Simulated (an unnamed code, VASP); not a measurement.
# SiTe2 in two plane-wave programs, part 2 of 2

One calculation is typed for both programs; each brings its own data sets. How far apart do they land? The cell is taken from a series of runs on this material, whose earlier steps may have relaxed, scaled, displaced or heated it; both programs get it as it stands.

VASP 6.6.1 and the unnamed code.

So far: The starting structure; the unnamed code: zone-centre phonons, PBEsol.

### 3. VASP: zone-centre phonons, PBEsol

Level of this step: PBEsol; plane waves and PAW (Si, Te) (VASP).

The same cell, functional, mesh and smearing now go to VASP, with its own data sets.

Lines of VASP's logs that name or quote its potential files are left out.

INCAR

```
SYSTEM = SiTe2
PREC = Accurate
ENCUT = 500
EDIFF = 1E-08
NELM = 120
ISMEAR = 1
SIGMA = 0.2
LREAL = .FALSE.
ALGO = Normal
GGA = PS
NBANDS = 14
LORBIT = 11
LWAVE = .FALSE.
LCHARG = .FALSE.
ISIF = 2
LDIPOL = .TRUE.
IDIPOL = 3
DIPOL = 0.5 0.5 0.329
LVHAR = .TRUE.
IBRION = 8
LASPH = .TRUE.
GGA_COMPAT = .FALSE.
NELMDL = -8
KPAR = 2
```

POSCAR

```
SiTe2
1.0
    3.7396058904      0.0000000000      0.0000000000
   -1.8698029452      3.2709796383      0.0000000000
    0.0000000000      0.0000000000     30.4240000000
Si Te
1 2
Direct
    0.0000000000      0.0000000000      0.3286878780
    0.3326776344      0.6653552688      0.3816616509
    0.6673223656      0.3346447312      0.2757141051
```

KPOINTS

```
Automatic mesh
0
Gamma
15 15 1
0 0 0
```

The projector-augmented-wave data sets are Si and Te (PBE family, release 64).

Command:

```console
mpirun -np 2 vasp_std
```

Numbers of over 12 decimals in the logs are rounded to 6 here.

The program printed:

```text
[banner, memory and clock lines left out]
running    2 mpi-ranks, on    1 nodes
 distrk:  each k-point on    1 cores,    2 groups
 distr:  one band on    1 cores,    1 groups

 POSCAR found type information on POSCAR SiTe
 POSCAR found :  2 types and       3 ions
|                                                                             |
|               ----> ADVICE to this user running VASP <----                  |
|                                                                             |
|     You enforced a specific xc type in the INCAR file but a different       |
|     [... a line on the potential file left out ...]
|     I HOPE YOU KNOW WHAT YOU ARE DOING!                                     |
|                                                                             |

 LDA part: xc-table for (Slater+PW92), standard interpolation
 POSCAR, INCAR and KPOINTS ok, starting setup
 FFT: planning ... GRIDC
 FFT: planning ... GRID_SOFT
 FFT: planning ... GRID
 WAVECAR not read
 entering main loop
       N       E                     dE             d eps       ncg     rms          rms(c)
DAV:   1     0.105695968998E+03    0.10570E+03   -0.42055E+03  1792   0.728E+02
DAV:   2    -0.243074284534E+01   -0.10813E+03   -0.10141E+03  3066   0.124E+02
DAV:   3    -0.124713485013E+02   -0.10041E+02   -0.98850E+01  2436   0.483E+01
DAV:   4    -0.127674802228E+02   -0.29613E+00   -0.29488E+00  2426   0.104E+01
DAV:   5    -0.127796624793E+02   -0.12182E-01   -0.12181E-01  2952   0.222E+00
DAV:   6    -0.127797827447E+02   -0.12027E-03   -0.12026E-03  2604   0.189E-01
DAV:   7    -0.127797882850E+02   -0.55403E-05   -0.55402E-05  2956   0.361E-02
DAV:   8    -0.127797883877E+02   -0.10271E-06   -0.10253E-06  2734   0.375E-03    0.944E+00
DAV:   9    -0.126912835763E+02    0.88505E-01   -0.71652E-02  2392   0.178E+00    0.518E+00
DAV:  10    -0.126606245621E+02    0.30659E-01   -0.65906E-02  2416   0.146E+00    0.459E-01
DAV:  11    -0.126602818281E+02    0.34273E-03   -0.72390E-03  2350   0.533E-01    0.309E-01
DAV:  12    -0.126601702938E+02    0.11153E-03   -0.75252E-04  2842   0.162E-01    0.158E-01
DAV:  13    -0.126598814812E+02    0.28881E-03   -0.56142E-04  2350   0.130E-01    0.137E-01
DAV:  14    -0.126599937128E+02   -0.11223E-03   -0.66084E-05  2230   0.518E-02    0.337E-02
[...]
DAV:  22    -0.126603408380E+02   -0.50713E-05   -0.17309E-07  2242   0.121E-03    0.361E-04
DAV:  23    -0.126603424422E+02   -0.16043E-05   -0.17616E-08  2242   0.472E-04    0.341E-04
DAV:  24    -0.126603440398E+02   -0.15976E-05   -0.22994E-08  2114   0.414E-04    0.259E-04
DAV:  25    -0.126603444197E+02   -0.37984E-06   -0.41828E-10  1904   0.127E-04    0.139E-04
DAV:  26    -0.126603447565E+02   -0.33681E-06   -0.23008E-09  1688   0.161E-04    0.773E-05
DAV:  27    -0.126603448154E+02   -0.58863E-07    0.35242E-10  1796   0.678E-05    0.582E-05
DAV:  28    -0.126603448303E+02   -0.14986E-07    0.67389E-10  1706   0.337E-05    0.346E-05
DAV:  29    -0.126603448345E+02   -0.41134E-08    0.73812E-10  1736   0.213E-05
   1 F= -.12660345E+02 E0= -.12660319E+02  d E =-.770725E-04
 Linear response reoptimize wavefunctions to high precision
DAV:   1    -0.126603448353E+02   -0.88789E-09    0.75472E-10  1628   0.104E-05
DAV:   2    -0.126603448354E+02   -0.21828E-10    0.76003E-10  1892   0.513E-06
 Linear response DOF=           6
 Linear response progress:
  Degree of freedom:   1/  6
       N       E                     dE             d eps       ncg     rms          rms(c)
RMM:   1    -0.188797247011E-01   -0.18880E-01    0.13085E-02  4367   0.840E-01
RMM:   2    -0.164786675646E-01    0.24011E-02   -0.14108E-03  2894   0.212E-01    0.969E-02
RMM:   3    -0.165091126804E-01   -0.30445E-04   -0.70277E-05  2881   0.520E-02    0.547E-02
RMM:   4    -0.165776913560E-01   -0.68579E-04   -0.27930E-05  2900   0.278E-02    0.528E-03
RMM:   5    -0.165679734113E-01    0.97179E-05   -0.13256E-06  3075   0.718E-03    0.225E-03
RMM:   6    -0.165598585002E-01    0.81149E-05   -0.18514E-07  3128   0.222E-03    0.849E-04
RMM:   7    -0.165605272181E-01   -0.66872E-06   -0.14896E-08  3061   0.775E-04    0.268E-04
RMM:   8    -0.165611257779E-01   -0.59856E-06   -0.20555E-09  3206   0.216E-04    0.580E-05
RMM:   9    -0.165612055648E-01   -0.79787E-07   -0.10223E-09  3027   0.114E-04    0.388E-05
RMM:  10    -0.165612100209E-01   -0.44561E-08   -0.10810E-09  3325   0.307E-05    0.503E-06
 first order change of Fermi-energy   0.18246E-04
 force on displaced ion       1 direction 1 :  -4.095   0.000   0.000
 Linear response progress:
  Degree of freedom:   2/  6
       N       E                     dE             d eps       ncg     rms          rms(c)
RMM:   1    -0.190882739448E-01   -0.19088E-01    0.12429E-02  4433   0.844E-01
RMM:   2    -0.165355747921E-01    0.25527E-02   -0.14414E-03  2893   0.214E-01    0.975E-02
RMM:   3    -0.165670313179E-01   -0.31457E-04   -0.71440E-05  2897   0.522E-02    0.551E-02
RMM:   4    -0.166349124574E-01   -0.67881E-04   -0.27655E-05  3018   0.275E-02    0.675E-03
RMM:   5    -0.166299539725E-01    0.49585E-05   -0.20415E-06  3104   0.741E-03    0.309E-03
RMM:   6    -0.166191868182E-01    0.10767E-04   -0.42272E-07  3087   0.322E-03    0.103E-03
RMM:   7    -0.166170855992E-01    0.21012E-05   -0.37621E-08  3202   0.108E-03    0.423E-04
[...]
RMM:   2    -0.312103117569E-01    0.21479E-02   -0.17233E-03  3048   0.232E-01    0.225E-01
RMM:   3    -0.289392892331E-01    0.22710E-02   -0.48187E-03  3615   0.193E-01    0.154E-01
RMM:   4    -0.277554016597E-01    0.11839E-02   -0.60791E-04  2991   0.902E-02    0.616E-02
[... 5 lines left out ...]
RMM:  10    -0.278578454104E-01   -0.41522E-05   -0.10406E-07  3331   0.105E-03    0.558E-04
RMM:  11    -0.278622680776E-01   -0.44227E-05   -0.26074E-07  3286   0.131E-03    0.312E-04
RMM:  12    -0.278625349207E-01   -0.26684E-06   -0.43514E-08  3455   0.516E-04    0.143E-04
RMM:  13    -0.278623571896E-01    0.17773E-06   -0.34821E-08  3370   0.474E-04    0.101E-04
RMM:  14    -0.278621770085E-01    0.18018E-06    0.36938E-08  3567   0.285E-04    0.338E-05
RMM:  15    -0.278617645002E-01    0.41251E-06    0.95163E-08  3487   0.217E-04    0.266E-05
RMM:  16    -0.278611456057E-01    0.61889E-06    0.33189E-08  3550   0.122E-04    0.231E-05
RMM:  17    -0.278609814775E-01    0.16413E-06    0.14376E-08  3477   0.359E-05    0.468E-06
RMM:  18    -0.278608446646E-01    0.13681E-06    0.96506E-10  3351   0.212E-05    0.440E-06
RMM:  19    -0.278608220388E-01    0.22626E-07    0.25754E-09  3048   0.653E-06    0.134E-06
RMM:  20    -0.278608205721E-01    0.14667E-08   -0.14149E-09  2920   0.448E-06    0.436E-07
 first order change of Fermi-energy   0.25632E-01
 force on displaced ion       1 direction 3 :   0.000  -0.136  -4.962
 Linear response progress:
  Degree of freedom:   4/  6
       N       E                     dE             d eps       ncg     rms          rms(c)
RMM:   1    -0.409681414426E-01   -0.40968E-01    0.33986E-02  7614   0.104E+00
RMM:   2    -0.405240332618E-01    0.44411E-03   -0.20811E-03  5132   0.281E-01    0.709E-02
RMM:   3    -0.405844728166E-01   -0.60440E-04   -0.12985E-04  5135   0.684E-02    0.509E-02
RMM:   4    -0.406540703344E-01   -0.69598E-04   -0.20498E-05  5296   0.275E-02    0.146E-02
RMM:   5    -0.406796048297E-01   -0.25534E-04   -0.15752E-06  5469   0.888E-03    0.355E-03
RMM:   6    -0.406748238043E-01    0.47810E-05   -0.15709E-07  5536   0.262E-03    0.565E-04
RMM:   7    -0.406738216346E-01    0.10022E-05   -0.65134E-09  5760   0.762E-04    0.274E-04
RMM:   8    -0.406739915806E-01   -0.16995E-06   -0.12181E-09  5661   0.284E-04    0.111E-04
RMM:   9    -0.406743316431E-01   -0.34006E-06    0.28050E-10  5734   0.151E-04    0.253E-05
RMM:  10    -0.406743024323E-01    0.29211E-07    0.45355E-09  5885   0.544E-05    0.974E-06
RMM:  11    -0.406743064218E-01   -0.39896E-08    0.52316E-10  5679   0.209E-05    0.621E-06
 first order change of Fermi-energy  -0.13384E-03
 force on displaced ion       2 direction 1 :  -2.604   0.007  -0.003
 Linear response progress:
  Degree of freedom:   5/  6
       N       E                     dE             d eps       ncg     rms          rms(c)
RMM:   1    -0.412862338114E-01   -0.41286E-01    0.33830E-02  4343   0.105E+00
RMM:   2    -0.407540471663E-01    0.53219E-03   -0.20591E-03  2922   0.280E-01    0.712E-02
RMM:   3    -0.408160010438E-01   -0.61954E-04   -0.13000E-04  2891   0.687E-02    0.511E-02
RMM:   4    -0.408856302746E-01   -0.69629E-04   -0.21394E-05  3010   0.277E-02    0.147E-02
RMM:   5    -0.409116623451E-01   -0.26032E-04   -0.23886E-06  3127   0.929E-03    0.375E-03
RMM:   6    -0.409087856065E-01    0.28767E-05   -0.48968E-07  3142   0.300E-03    0.211E-03
RMM:   7    -0.409058747385E-01    0.29109E-05   -0.69132E-08  3141   0.133E-03    0.390E-04
RMM:   8    -0.409056322180E-01    0.24252E-06   -0.39206E-09  3295   0.406E-04    0.156E-04
RMM:   9    -0.409059206811E-01   -0.28846E-06    0.40156E-09  3257   0.156E-04    0.356E-05
RMM:  10    -0.409059466089E-01   -0.25928E-07    0.30066E-09  3285   0.560E-05    0.105E-05
RMM:  11    -0.409059398619E-01    0.67469E-08   -0.36107E-09  3249   0.284E-05    0.602E-06
 first order change of Fermi-energy  -0.50644E-02
 force on displaced ion       2 direction 2 :   0.000  -2.612  -0.038
 Linear response progress:
  Degree of freedom:   6/  6
       N       E                     dE             d eps       ncg     rms          rms(c)
RMM:   1    -0.878819446885E-01   -0.87882E-01    0.11069E-01  5154   0.143E+00
RMM:   2    -0.772506337060E-01    0.10631E-01   -0.66892E-03  3205   0.513E-01    0.202E-01
RMM:   3    -0.744736176839E-01    0.27770E-02   -0.72729E-03  3592   0.271E-01    0.161E-01
[... 14 lines left out ...]
RMM:  18    -0.731040952817E-01    0.12651E-06   -0.76866E-08  3464   0.368E-05    0.762E-06
RMM:  19    -0.731039436325E-01    0.15165E-06   -0.15761E-08  3372   0.239E-05    0.322E-06
RMM:  20    -0.731039366497E-01    0.69828E-08   -0.12454E-08  3275   0.125E-05    0.308E-06
 first order change of Fermi-energy   0.10155E+01
 force on displaced ion       2 direction 3 :   0.000  -0.020 -10.209
 Linear response finished
```

From OUTCAR (step 3):

```text
ion  position               nearest neighbor table
   1  0.000  0.000  0.329-   3 2.70   3 2.70   2 2.70   2 2.70   3 2.71   2 2.71
   2  0.333  0.665  0.382-   1 2.70   1 2.70   1 2.71
   3  0.667  0.335  0.276-   1 2.70   1 2.70   1 2.71

  LATTYP: Found a base centered orthorhombic cell.
 ALAT       =     3.7396058904
 B/A-ratio  =     1.7493713157
 C/A-ratio  =     8.1356166643

 Subroutine GETGRP returns: Found  4 space group operations
 (whereof  2 operations were pure point group operations)

The static configuration has the point symmetry C_1h.
 The point group associated with its full space group is C_2h.

 Found     64 irreducible k-points:

   k-points           NKPTS =     64   k-points in BZ     NKDIM =     64   number of bands    NBANDS=     14

   dimension x,y,z NGX =    28 NGY =   28 NGZ =  224
   dimension x,y,z NGXF=    56 NGYF=   56 NGZF=  448

   ENCUT  =  500.0 eV  36.75 Ry    6.06 a.u.   6.82  6.87 55.47*2*pi/ulx,y,z

   NELECT =      16.0000    total number of electrons

 k-points in reciprocal lattice and weights: Automatic mesh
   0.00000000  0.00000000  0.00000000       0.004
   0.06666667  0.00000000  0.00000000       0.018
   0.13333333  0.00000000  0.00000000       0.018
   0.20000000  0.00000000  0.00000000       0.018
   0.26666667  0.00000000  0.00000000       0.018
   0.33333333 -0.00000000  0.00000000       0.018
   0.40000000 -0.00000000  0.00000000       0.018
   0.46666667 -0.00000000  0.00000000       0.018
   0.00000000  0.06666667  0.00000000       0.009
[...]
0.00000000  0.46666667  0.00000000       0.009
   0.06666667  0.46666667  0.00000000       0.009

 dipolmoment           0.000000      0.000000      0.000000 electrons x Angstroem

 average (electrostatic) potential at core
       1 -92.2529       2 -96.4662       3 -96.4662

  Total       -0.2655808     -0.3195023      0.1084138      0.0000000     -0.0047315      0.0000000
  in kB       -1.1433712     -1.3755126      0.4667401      0.0000000     -0.0203701      0.0000000
  external PRESSURE =      -0.6840479 kB  Pullay stress =       0.0000000 kB

  energy-cutoff  :      500.00
  volume of cell :      372.15
      direct lattice vectors                 reciprocal lattice vectors
     3.739605890  0.000000000  0.000000000     0.267407858  0.152859405  0.000000000
    -1.869802945  3.270979638  0.000000000     0.000000000  0.305718809  0.000000000
     0.000000000  0.000000000 30.424000000     0.000000000  0.000000000  0.032868788

 POSITION                                       TOTAL-FORCE (eV/Angst)
 -----------------------------------------------------------------------------------
      0.00000      0.00000     10.00000         0.000000     -0.000000      0.000000
      0.00000      2.17636     11.61167         0.000000     -0.001441      0.034838
      1.86980      1.09462      8.38833        -0.000000      0.001441     -0.034838
 -----------------------------------------------------------------------------------
    total drift:                                0.000000      0.000000     -0.000001

 Eigenvectors and eigenvalues of the dynamical matrix
 ----------------------------------------------------

   1 f  =    8.355414 THz    52.498616 2PiTHz  278.706618 cm-1    34.555201 meV
             X         Y         Z           dx          dy          dz
      0.000000  0.000000 10.000000     0.000000    0.038412    0.808197
      0.000000  2.176364 11.611674    -0.000000   -0.009550   -0.415427
      1.869803  1.094616  8.388326    -0.000000   -0.009550   -0.415427

   2 f  =    6.289725 THz    39.519508 2PiTHz  209.802645 cm-1    26.012201 meV
             X         Y         Z           dx          dy          dz
      0.000000  0.000000 10.000000    -0.949120   -0.000000    0.000000
      0.000000  2.176364 11.611674     0.222679    0.000000    0.000000
      1.869803  1.094616  8.388326     0.222679    0.000000   -0.000000

   3 f  =    6.173950 THz    38.792071 2PiTHz  205.940800 cm-1    25.533393 meV
             X         Y         Z           dx          dy          dz
      0.000000  0.000000 10.000000     0.000000   -0.948454    0.027791
      0.000000  2.176364 11.611674    -0.000000    0.222151   -0.021923
      1.869803  1.094616  8.388326     0.000000    0.222151   -0.021923

   4 f  =    4.428043 THz    27.822216 2PiTHz  147.703624 cm-1    18.312907 meV
             X         Y         Z           dx          dy          dz
      0.000000  0.000000 10.000000    -0.000000    0.000000    0.000000
      0.000000  2.176364 11.611674     0.000000    0.002287   -0.707103
      1.869803  1.094616  8.388326    -0.000000   -0.002287    0.707103

   5 f  =    2.496369 THz    15.685148 2PiTHz   83.269902 cm-1    10.324147 meV
             X         Y         Z           dx          dy          dz
      0.000000  0.000000 10.000000    -0.000000   -0.000000    0.000000
      0.000000  2.176364 11.611674     0.000000   -0.707103   -0.002287
      1.869803  1.094616  8.388326    -0.000000    0.707103    0.002287

   6 f  =    2.460174 THz    15.457726 2PiTHz   82.062556 cm-1    10.174456 meV
             X         Y         Z           dx          dy          dz
      0.000000  0.000000 10.000000     0.000000   -0.000000   -0.000000
      0.000000  2.176364 11.611674     0.707107    0.000000   -0.000000
      1.869803  1.094616  8.388326    -0.707107   -0.000000   -0.000000

   7 f/i=    0.000331 THz     0.002079 2PiTHz    0.011038 cm-1     0.001368 meV
             X         Y         Z           dx          dy          dz
      0.000000  0.000000 10.000000     0.314916   -0.000000    0.000000
      0.000000  2.176364 11.611674     0.671129   -0.000000    0.000000
      1.869803  1.094616  8.388326     0.671129   -0.000000    0.000000

   8 f/i=    0.002453 THz     0.015412 2PiTHz    0.081817 cm-1     0.010144 meV
             X         Y         Z           dx          dy          dz
      0.000000  0.000000 10.000000     0.000000    0.314488   -0.000768
      0.000000  2.176364 11.611674     0.000000    0.671227   -0.001638
      1.869803  1.094616  8.388326     0.000000    0.671227   -0.001638

   9 f/i=    2.662002 THz    16.725850 2PiTHz   88.794821 cm-1    11.009150 meV
             X         Y         Z           dx          dy          dz
      0.000000  0.000000 10.000000     0.000000    0.007556   -0.588256
      0.000000  2.176364 11.611674     0.000000   -0.003502   -0.571784
      1.869803  1.094616  8.388326     0.000000   -0.003502   -0.571784

 ELASTIC MODULI CONTR FROM IONIC RELAXATION (kBar)
 Direction    XX          YY          ZZ          XY          YZ          ZX
 --------------------------------------------------------------------------------
 XX         -20.0033    -13.6225    -58.7885     -0.0000     11.7903      0.0000
 YY         -13.6225    -23.0260    -66.8061      0.0000     -9.5193     -0.0000
 ZZ         -58.7885    -66.8061   -224.9007     -0.0000      0.4822      0.0000
 XY          -0.0000      0.0000     -0.0000     -1.4458      0.0000     10.9725
 YZ          11.7903     -9.5193      0.4822      0.0000    -29.3479     -0.0000
 ZX           0.0000     -0.0000      0.0000     10.9725     -0.0000    -83.2736
 --------------------------------------------------------------------------------

 vacuum level on the upper side and lower side of the slab         2.463         2.463
```

Energies printed during the response cycles are not total energies of the cell. The PAW data sets were made with PBE, which is usual practice but a small mismatch for other functionals.

### 4. Comparison

Known differences besides the potentials themselves: the unnamed code cuts the interaction across the vacuum, VASP repeats the sheet with a dipole correction (LDIPOL); the data sets hold 36 valence electrons in the unnamed code (on its PAW soft_1 files) and 16 in VASP; the cutoff is 420 eV in the unnamed code and 500 eV in VASP; the unnamed code makes its cores anew for this functional, VASP keeps those of its PBE data sets. Total energies have different zeros and are not compared.

The two programs side by side:

| quantity | unnamed code | VASP | difference |
| --- | --- | --- | --- |
| frequency 1 of the sorted lists (cm⁻¹) | 0.0 | -88.8 | +88.8 |

That frequency is where the two lists differ most. Here are all the zone-centre modes by rising frequency (cm⁻¹; imaginary ones negative). Three are rigid translations and should lie at zero:

| program | modes |
| --- | --- |
| unnamed code | 0.0, 0.0, 0.0, 81.3, 82.4, 146.9, 202.7, 206.6, 305.1 |
| VASP | -88.8, -0.1, 0.0, 82.1, 83.3, 147.7, 205.9, 209.8, 278.7 |

Not compared: the zone-centre modes one by one (VASP has an acoustic mode far from zero). Where the cell holds vacuum, a pressure given here is an average over it and none of the material.

### 5. Summary of results

```
difference in frequency 1 of the sorted lists (zone-centre phonons, PBEsol) : 89 cm⁻¹
```

In words: The difference in frequency 1 of the sorted lists is 89 cm⁻¹ (zone-centre phonons, PBEsol). The data sets hold unlike numbers of valence electrons (36 in the unnamed code and 16 in VASP), so part of the differences may come from the potentials. What causes the difference of the zone-centre phonons, PBEsol pair stays open here. Such differences can come from data sets, numerical settings and the points named under the comparisons, not from the functional's error against experiment.

### Correction: the dipole correction in a response run

The input of VASP's phonon run in step 3 combines linear response (IBRION = 8) with the dipole correction (LDIPOL). VASP doesn't warn of that, but in this version the combination can spoil the modes that move atoms along the normal. The modes show it: a free slab can be moved in any direction at no cost, so three of them must be zero, yet only two lie within 10 cm⁻¹ of zero.

The rerun leaves the dipole correction out. Changes to INCAR:

```diff
-LDIPOL = .TRUE.
-IDIPOL = 3
-DIPOL = 0.5 0.5 0.329
-LVHAR = .TRUE.
-KPAR = 2
+KPAR = 16
```

KPAR shares the k points among the ranks. The runs side by side:

| run | LDIPOL |
| --- | --- |
| first run | on |
| rerun | off |
| finite displacements | on |

The modes in cm⁻¹, with imaginary ones negative and each column sorted, so that a row need not be the same vibration throughout:

| no. | first run | rerun | finite displacements | unnamed code, unchanged |
| --- | --- | --- | --- | --- |
| 1 | -88.8 | -0.2 | 0.0 | 0.0 |
| 2 | -0.1 | 0.0 | 0.0 | 0.0 |
| 3 | 0.0 | 0.0 | 0.0 | 0.0 |
| 4 | 82.1 | 82.1 | 82.1 | 81.3 |
| 5 | 83.3 | 83.3 | 83.1 | 82.4 |
| 6 | 147.7 | 147.7 | 147.6 | 146.9 |
| 7 | 205.9 | 206.0 | 205.9 | 202.7 |
| 8 | 209.8 | 209.8 | 209.8 | 206.6 |
| 9 | 278.7 | 307.6 | 307.8 | 305.1 |

Finite displacements (IBRION = 6) are an independent check, and do work with the dipole correction. Row by row, the rerun and that check differ by at most 0.2 cm⁻¹. The first run was on 2 MPI ranks of Intel Xeon Platinum 8259CL at 2.50GHz (Skylake/Cascade Lake), shared host. The new runs used another build of VASP 6.6.1, on 16 MPI ranks of AMD EPYC (Zen 3) in a virtual machine, shared host.

Row by row, the first run and the rerun differ most at no. 1 (-88.8 against -0.2 cm⁻¹) and no. 9 (278.7 against 307.6 cm⁻¹). Row by row, the rerun and the unnamed code differ by at most 3.3 cm⁻¹. The new values replace the first ones. The other numbers above are still those of the first settings.

[Lines on the potential files, build, host, timing and source positions are cut from VASP's logs without a mark.]

[Logs are printed without paths, hosts, clocks, repeated set-up lines and the standing remarks that a program may print on its own settings, such as how far it seeks lower states.]

[Hosts, paths, dates, database ids (printed as entryN), source tags and the programs' standing remarks are cut or masked in the printed files.]

[VASP runs that did not converge can be left out without a line of their own.]
